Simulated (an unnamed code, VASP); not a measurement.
# Si2BPC2 in two plane-wave programs, part 2 of 2

Aim: how closely do two programs agree when they are given the same cell, functional and k mesh? The cell is taken from a series of runs on this material, whose earlier steps may have relaxed, scaled, displaced or heated it; both programs get it as it stands.

VASP 6.6.1 and the unnamed code.

So far: The starting structure; VASP: G0W0 gap, PBEsol.

## Step 3: unnamed code: G0W0 gap, PBEsol

Level of this step: the unnamed code beside VASP: G0W0 on Kohn-Sham DFT, plane waves, PBEsol (unnamed code).

The unnamed code runs on its PAW soft_1 files.

The same cell, functional and mesh now go to the unnamed code, which takes its cutoff from its data sets.

Input file input.yaml:

```yaml
crystal:
  lattice:
    - [3.1227157746, 0.0, 0.0]
    - [0.0, 4.4229345979, 1.60864e-05]
    - [0.0, 3.3678e-05, 9.4176319605]
  atoms:
    - { symbol: B, position: [0.0, -0.0471262999, 0.0720823415] }
    - { symbol: P, position: [0.5, 0.211259451, 0.0983089633] }
    - { symbol: B, position: [0.5, 0.4528809742, 0.2749186048] }
    - { symbol: P, position: [0.0, 0.7112628512, 0.2486944453] }
    - { symbol: Si, position: [0.0, 0.0291345413, 0.4359758668] }
    - { symbol: C, position: [0.5, 0.2688458755, 0.4267934494] }
    - { symbol: Si, position: [0.5, 0.5204750541, 0.5896900972] }
    - { symbol: C, position: [0.0, 0.7674112616, 0.5942206937] }
    - { symbol: Si, position: [0.0, 0.0204723415, 0.7573110778] }
    - { symbol: C, position: [0.5, 0.2674097425, 0.7527801341] }
    - { symbol: Si, position: [0.5, 0.5291298175, 0.9110258636] }
    - { symbol: C, position: [0.0, 0.7688443897, 0.9202063615] }
kpoints:
  mp_grid: { grid: [4, 4, 2] }
hamiltonian:
  xc: pbesol
  pseudopotentials: { kind: paw, paw: { folder: soft_1 }, xc_functional: pbe }
scf:
  occupations: { method: fixed }
gw:
  n_empty_bands: 86
  ecut_chi: 44
  qp_bands: [v4, c4]
  qp_kpoints: band_edges
  screening: { model: contour_deformation }
```

Command:

```
$ dft run input.yaml --threads 4 --pin off --max-ram 17510MiB --backend cpu --events-out ev --progress --plain --runs-dir out
```

Numbers of over 12 decimals in the logs are rounded to 6 here.

The program printed:

```text
Warning: 2 symmetry operations that the atoms keep within the bar at which the run's group was sought (crystal.symmetry.tolerance 1.0e-5, or twice it) were not taken beside the 2 unitary ones that the detection took (of a slab, those that keep its plane). If the more symmetric cell is meant, write the vectors of crystal.lattice to more decimals, or, with the positions in fractional coordinates, give it by lengths and [...]
Engine: dft, aarch64-unknown-linux-gnu
Pseudopotentials: kind: paw
Pseudopotential: B, paw, valence charge 3, recommended cutoff 420 eV (normal), soft_1/B.paw
Pseudopotential: P, paw, valence charge 5, recommended cutoff 420 eV (normal), soft_1/P.paw
Pseudopotential: Si, paw, valence charge 4, recommended cutoff 420 eV (normal), soft_1/Si.paw
Pseudopotential: C, paw, valence charge 4, recommended cutoff 420 eV (normal), soft_1/C.paw
Functional definition: PBEsol
  exchange = pbesol_x
  correlation = pbesol_c
Crystal: 12 atoms, lattice volume = 130.072 Å³
Basis set: ecut = 420 eV, 2543 PW (Γ)
Bands: 36, of which v1, the nominal top of the filled ones, is band 24 counted from 1 (23 counted from 0)
Symmetry: 2 space group operations
Space group: Pm (ITA 6), of the structure as read, at distance tolerance 5.1e-5 Å
k-points: 18 of 32 (time reversal used)
Non-local potential: B, projectors of the file, l = 0: 2, l = 1: 2, l = 2: 1
Non-local potential: P, projectors of the file, l = 0: 2, l = 1: 2, l = 2: 1
Non-local potential: Si, projectors of the file, l = 0: 2, l = 1: 2, l = 2: 1
Non-local potential: C, projectors of the file, l = 0: 2, l = 1: 2, l = 2: 1
PAW form: soft (Blöchl's): semilocal exchange-correlation on the pseudo side does not see the compensation charge
PAW frozen core: B, regenerated for the run's functional, and the local potential with it (the file was generated under x = pbe(κ = 0.804, μ = 0.219515), c = pbe(β = 0.066725))
PAW frozen core: P, regenerated for the run's functional, and the local potential with it (the file was generated under x = pbe(κ = 0.804, μ = 0.219515), c = pbe(β = 0.066725))
PAW frozen core: Si, regenerated for the run's functional, and the local potential with it (the file was generated under x = pbe(κ = 0.804, μ = 0.219515), c = pbe(β = 0.066725))
PAW frozen core: C, regenerated for the run's functional, and the local potential with it (the file was generated under x = pbe(κ = 0.804, μ = 0.219515), c = pbe(β = 0.066725))
PAW one-centre angular grid: B, 110 points (default); XC on 64 Gauss nodes
PAW one-centre angular grid: P, 110 points (default); XC on 64 Gauss nodes
PAW one-centre angular grid: Si, 110 points (default); XC on 64 Gauss nodes
PAW one-centre angular grid: C, 110 points (default); XC on 64 Gauss nodes
Initial density: superposition of atomic densities (chi_scale 0.1, normalization cell, long waves kept (reshape's long-wave potential 0.27 eV rms))
Initial wavefunctions: pseudopotential atomic-orbital guess
Functional: x = pbesol(κ = 0.804, μ = 0.123457), c = pbesol(β = 0.046)
SCF iter   1: F=—  HF=-5267.589715 eV  |F-HF|=—  |Δ(HF+E_count)|=         —  Δρ=1.13e-1  dr2=2.09e1  ethr=3.10e-3  ⟨swp⟩=5.3  Hψ=2728  notcnv=0  defer=169
preconditioner: auto → Resta (q_TF=auto, 2.311 Å⁻¹)  ε∞=4.6  [insulator: Δε(μ)=1.729 eV  Ē_g=11.933 eV  n_scr=22 (ndim 8)  ℏωp=22.6 eV  f_vac=0.000  ε∞_Penn≈4.6]
SCF iter   2: F=—  HF=-5261.699673 eV  |F-HF|=—  |Δ(HF+E_count)|=    5.89e0  Δρ=4.29e-2  dr2=2.33e0  ethr=3.10e-3  ⟨swp⟩=3.0  Hψ=1380  notcnv=0  defer=174
SCF iter   3: F=—  HF=-5261.033173 eV  |F-HF|=—  |Δ(HF+E_count)|=   6.67e-1  Δρ=1.49e-2  dr2=2.27e-1  ethr=3.10e-3  ⟨swp⟩=2.6  Hψ=941  notcnv=0  defer=175
SCF iter   4: F=—  HF=-5260.985276 eV  |F-HF|=—  |Δ(HF+E_count)|=   4.79e-2  Δρ=1.86e-3  dr2=4.04e-3  ethr=4.72e-4  ⟨swp⟩=3.0  Hψ=1122  notcnv=0  defer=180
[...]
SCF 1 converged in 8 iterations: F = -5260.986635 eV  dr2 = 2.86e-8
  greatest PAW one-centre occupation: 0.767 electrons in one spin orbital (limit 2), on the P atom at site 3 (counted from 0), in its partial waves of l = 0
NSCF: frozen V_eff on 18 k-points
G₀W₀ screening: q 1/18
[... further progress lines ...]
SCF converged after 8 iterations
Free energy (F): -5260.986635 eV
Harris-Foulkes:  -5260.986635 eV  (|F-HF|=1.37e-8)
Internal energy: -5260.986635 eV  (E = F + TS)
E sigma→0 (E₀):  -5260.986635 eV
Fermi energy:    10.101364 eV
--- Per-component energies (eV) ---
  E_band       = 154.350698
  E_kinetic    = 770.471729
  E_local      = -519.264222  (includes V_loc(G=0)·N_el)
  E_nonlocal   = 262.127647
  E_hartree    = 167.079810
  E_xc         = -630.281446
  E_vxc        = -635.112102  (∫ρ·V_xc dr)
  E_paw        = -3611.782259  (= ΣΔE_a)
  E_vpaw       = -58.032285  (= ΣTr[D̂ρ^β])
  E_aug_tail   = 0.000222  (compensation charges beyond the density's cutoff)
  E_ewald      = -1699.670374
  E_core_change = 0.332259  (= ΣΔE_core)
  E_smearing   = -0.000000  (= −TS)
  E_closure    = 0.000000  (closes the sum)
  Σ components = -5260.986635   (vs F -5260.986635, Δ=0.00e0)
--- Band table (eV; the first three rows and the last of 18) ---
  k-point 0: bands = [... 20 lower, 8.8173, 9.2791, 9.6024, 10.0574, 10.5208, 12.0669, 12.6466, 12.9276, ... 8 higher]
  k-point 1: bands = [... 20 lower, 8.3554, 8.9374, 9.1727, 10.1014, 11.2158, 11.7866, 13.1320, 14.0181, ... 8 higher]
  k-point 2: bands = [... 20 lower, 8.6293, 8.6805, 8.7733, 9.4069, 11.0776, 12.5992, 13.0965, 13.3861, ... 8 higher]
  k-point 17: bands = [... 20 lower, 7.3641, 7.3642, 7.8045, 7.8045, 13.6341, 13.6341, 14.1114, 14.1115, ... 8 higher]
--- G₀W₀: contour deformation, 7 samples at zero and on the imaginary axis and 1 off it, 32 q-points, 86 empty bands' worth ---
  eigenvalues of the whole cell's RPA ε∞ on this k-mesh (on a slab, of 1 + 4πα/V) = 8.2352, 8.3552, 9.9963; static W/v taken at q = 0 is 0.109855
  gw.qp_kpoints: band_edges: 8 of 18 stored k-points solved, in 1 pass; an edge of the gap read off the rows below is read off those points alone
    valence top: of the k-points left out ik 2 came nearest to being solved in a further pass, in band 24 (counted from 1, as in the quasiparticle table): it holds the edge there only if its correction is more favourable than any solved in that band by at least 0.694 eV; those differ by 0.352 eV
    conduction bottom: of the k-points left out ik 2 came nearest to being solved in a further pass, in band 25 (counted from 1, as in the quasiparticle table): it holds the edge there only if its correction is more favourable than any solved in that band by at least 0.589 eV; those differ by 0.288 eV
    ik  band        ε_KS         Σx   Σc(E_QP)       V_xc       Z   E_QP_lin       E_QP  E_QP is
     0    21      8.8173   -18.0939     2.8711   -15.4997  0.7923     9.0935     9.0942  root
     0    22      9.2791   -17.4244     2.4658   -15.2907  0.7981     9.6103     9.6111  root
     0    23      9.6024   -17.3912     2.3622   -15.3832  0.7998     9.9559     9.9566  root
     0    24     10.0574   -17.1219     2.2559   -15.2051  0.7997    10.3958    10.3965  root
     0    25     10.5208    -7.2450    -3.6118   -11.6684  0.8158    11.3368    11.3324  root
     0    26     12.0669    -7.3815    -3.8586   -12.1794  0.8113    13.0128    13.0062  root
     0    27     12.6466    -7.1426    -4.1048   -12.2235  0.8096    13.6315    13.6227  root
     0    28     12.9276    -7.2520    -4.0567   -12.3369  0.8116    13.9652    13.9559  root
     1    21      8.3554   -17.5751     2.6439   -15.1360  0.7927     8.5598     8.5602  root
     1    22      8.9374   -18.1462     2.9024   -15.5614  0.7940     9.2542     9.2550  root
     1    23      9.1727   -16.9585     2.2546   -14.9479  0.7982     9.4163     9.4167  root
     1    24     10.1014   -17.1924     2.2584   -15.2816  0.7999    10.4483    10.4490  root
     1    25     11.2158    -7.1905    -3.8119   -11.8790  0.8138    12.0982    12.0924  root
     1    26     11.7866    -7.2145    -3.8798   -12.0058  0.8120    12.7047    12.6981  root
     1    27     13.1320    -7.4758    -4.0235   -12.5405  0.8024    14.1833    14.1732  root
     1    28     14.0181    -7.4915    -4.2310   -12.8414  0.8009    15.1502    15.1370  root
     3    21      8.5113   -17.8325     2.8758   -15.1708  0.7907     8.7250     8.7255  root
     3    22      8.8298   -17.6252     2.6086   -15.2957  0.7957     9.1083     9.1089  root
     3    23      9.1870   -17.3843     2.4163   -15.2750  0.7972     9.4933     9.4940  root
     3    24      9.4275   -17.1074     2.3819   -14.9877  0.7961     9.6892     9.6897  root
     3    25     11.8103    -7.1229    -3.9534   -11.9948  0.8120    12.7357    12.7289  root
     3    26     12.2148    -7.3812    -3.9386   -12.2748  0.8097    13.1775    13.1698  root
     3    27     13.4839    -7.5580    -4.0800   -12.6963  0.8015    14.5531    14.5420  root
     3    28     13.9003    -7.9514    -4.1859   -13.2734  0.7988    15.0498    15.0363  root
[...]
16    21      7.9870   -17.8664     2.9202   -15.1380  0.7898     8.1786     8.1789  root
    16    22      7.9870   -17.8664     2.9202   -15.1380  0.7898     8.1786     8.1789  root
    16    23      8.2068   -17.8214     2.8296   -15.2084  0.7908     8.4230     8.4235  root
    16    24      8.2068   -17.8214     2.8296   -15.2084  0.7908     8.4230     8.4235  root
    16    25     13.5606    -8.2998    -4.0661   -13.4523  0.8025    14.6589    14.6470  root
    16    26     13.5606    -8.2998    -4.0661   -13.4523  0.8025    14.6589    14.6470  root
    16    27     13.8175    -7.8489    -4.1086   -13.0750  0.7994    14.9482    14.9351  root
    16    28     13.8175    -7.8489    -4.1086   -13.0750  0.7994    14.9482    14.9351  root
```

Run time: 36 s. Hardware: 4 threads of Arm Neoverse V1, shared host; peak memory 0.66 GiB.

In the SCF lines HF is the Harris–Foulkes energy and dr2 the Hartree energy of the density residual, in eV; the loop may stop once dr2 is under the threshold and the program's other checks hold. Hψ counts applications of the Hamiltonian.

## Step 4: Comparison

Known differences besides the potentials themselves: fixed occupations in the unnamed code, narrow Gaussian smearing in VASP; the cutoff is 420 eV in the unnamed code and 440 eV in VASP; the unnamed code makes its cores anew for this functional, VASP keeps those of its PBE data sets; VASP leaves aspherical gradient terms in its spheres out (LASPH is not set), the unnamed code keeps them; the unnamed code integrates over frequency by contour deformation, VASP on a grid of NOMEGA points; the unnamed code's G0W0 levels solve the quasiparticle equation, VASP's are linearised. Total energies have different zeros and are not compared.

Both answers:

```csv
quantity,unnamed code,VASP,difference
G0W0 gap on the mesh (eV),0.84,0.82,+0.02
Kohn-Sham gap under it (eV),0.39,0.38,+0.01
```

VASP's log warns that its frequency grid doesn't suit quasiparticle energies on this mesh.

## Step 5: What came out

```
difference in G0W0 gap on the mesh (G0W0 gap, PBEsol) : 0.020 eV
```

What this shows: The difference in G0W0 gap on the mesh is 0.020 eV (G0W0 gap, PBEsol). Such differences can come from data sets, numerical settings and the points named under the comparisons, not from the functional's error against experiment.

## Rerun on a finer frequency grid

The run discussed here is shown in an earlier part, not in this one.

Before these numbers are used, one warning in the log of VASP's G0W0 run needs an answer:

```text
 -----------------------------------------------------------------------------
|                                                                             |
|           W    W    AA    RRRRR   N    N  II  N    N   GGGG   !!!           |
|           W    W   A  A   R    R  NN   N  II  NN   N  G    G  !!!           |
|           W    W  A    A  R    R  N N  N  II  N N  N  G       !!!           |
|           W WW W  AAAAAA  RRRRR   N  N N  II  N  N N  G  GGG   !            |
|           WW  WW  A    A  R   R   N   NN  II  N   NN  G    G                |
|           W    W  A    A  R    R  N    N  II  N    N   GGGG   !!!           |
|                                                                             |
|     Automatic setting of frequency mesh for GW failed. Frequency mesh       |
|     properly not suitable for determining QP energies. Consider             |
|     increasing number of kpoints.                                           |
|                                                                             |
 -----------------------------------------------------------------------------
```

The input set NOMEGA = 64 and nothing else about the grid, which reaches 223 eV with a spacing of 0.39 eV near 10 eV. Its first step, 0.25 eV, is too large beside a starting gap of 0.38 eV. The warning suggests more k points, but the grid itself can be refined on the same mesh. Unless CSHIFT is set, fewer frequencies also mean a wider broadening of the response, and a wide broadening shifts the quasiparticle levels.

The cure is more frequencies, with the end of the grid's dense part (OMEGAMAX) set by hand. CSHIFT is fixed as well, or the broadening would change with every grid. After a fresh ground state and empty bands, the GW step runs with these changes:

```diff
-NOMEGA = 64
+NOMEGA = 384
+MAXMEM = 1400
+OMEGAMAX = 30
+CSHIFT = 0.2
```

MAXMEM only caps each rank's memory. The series that tests it:

| run | NOMEGA | OMEGAMAX (eV) | CSHIFT (eV) | spacing near 10 eV (eV) | grid warning | gap (eV) |
| --- | --- | --- | --- | --- | --- | --- |
| first run | 64 | default | default | 0.39 | yes | 0.817 |
| the same again | 64 | default | default | 0.39 | yes | 0.817 |
| test | 192 | 30 | 0.4 | 0.13 | no | 0.821 |
| test | 192 | 30 | 0.2 | 0.13 | no | 0.810 |
| rerun | 384 | 30 | 0.2 | 0.15 | no | 0.809 |

Doubling the grid from 192 to 384 points moves the gap by under 1 meV, and the warning is gone. By the logs the larger grid is no finer near 10 eV, so it doesn't test the spacing there. Halving the broadening from 0.4 to 0.2 eV moves it by 11 meV. Apart from that spacing, the frequency integration is now good to about 0.02 eV. The first run was on 8 MPI ranks of Intel Xeon 6975P-C (Granite Rapids), shared host. The new runs used another build of VASP 6.6.1, on 8 MPI ranks of AMD EPYC (Zen 3) in a virtual machine, shared host.

The gap goes from 0.817 to 0.809 eV. So the coarse grid happened to matter little here, which only the rerun could show. Convergence in the bands, the response cutoff and the k mesh is a separate matter, which this test doesn't settle.

Beside the unnamed code, whose run is unchanged:

| quantity (eV) | unnamed code | VASP, first | VASP, rerun | difference, first | difference, rerun |
| --- | --- | --- | --- | --- | --- |
| G0W0 gap | 0.84 | 0.82 | 0.81 | +0.02 | +0.03 |

The two programs' G0W0 gaps were 0.02 eV apart, and now are 0.03 eV apart. Mending VASP's frequency grid hardly changes that.

[Lines on the potential files, build, host, timing and source positions are cut from VASP's logs without a mark.]

[Logs are printed without paths, hosts, clocks, repeated set-up lines and the standing remarks that a program may print on its own settings, such as how far it seeks lower states.]

[Hosts, paths, dates, database ids (printed as entryN), source tags and the programs' standing remarks are cut or masked in the printed files.]

[VASP runs that did not converge can be left out without a line of their own.]
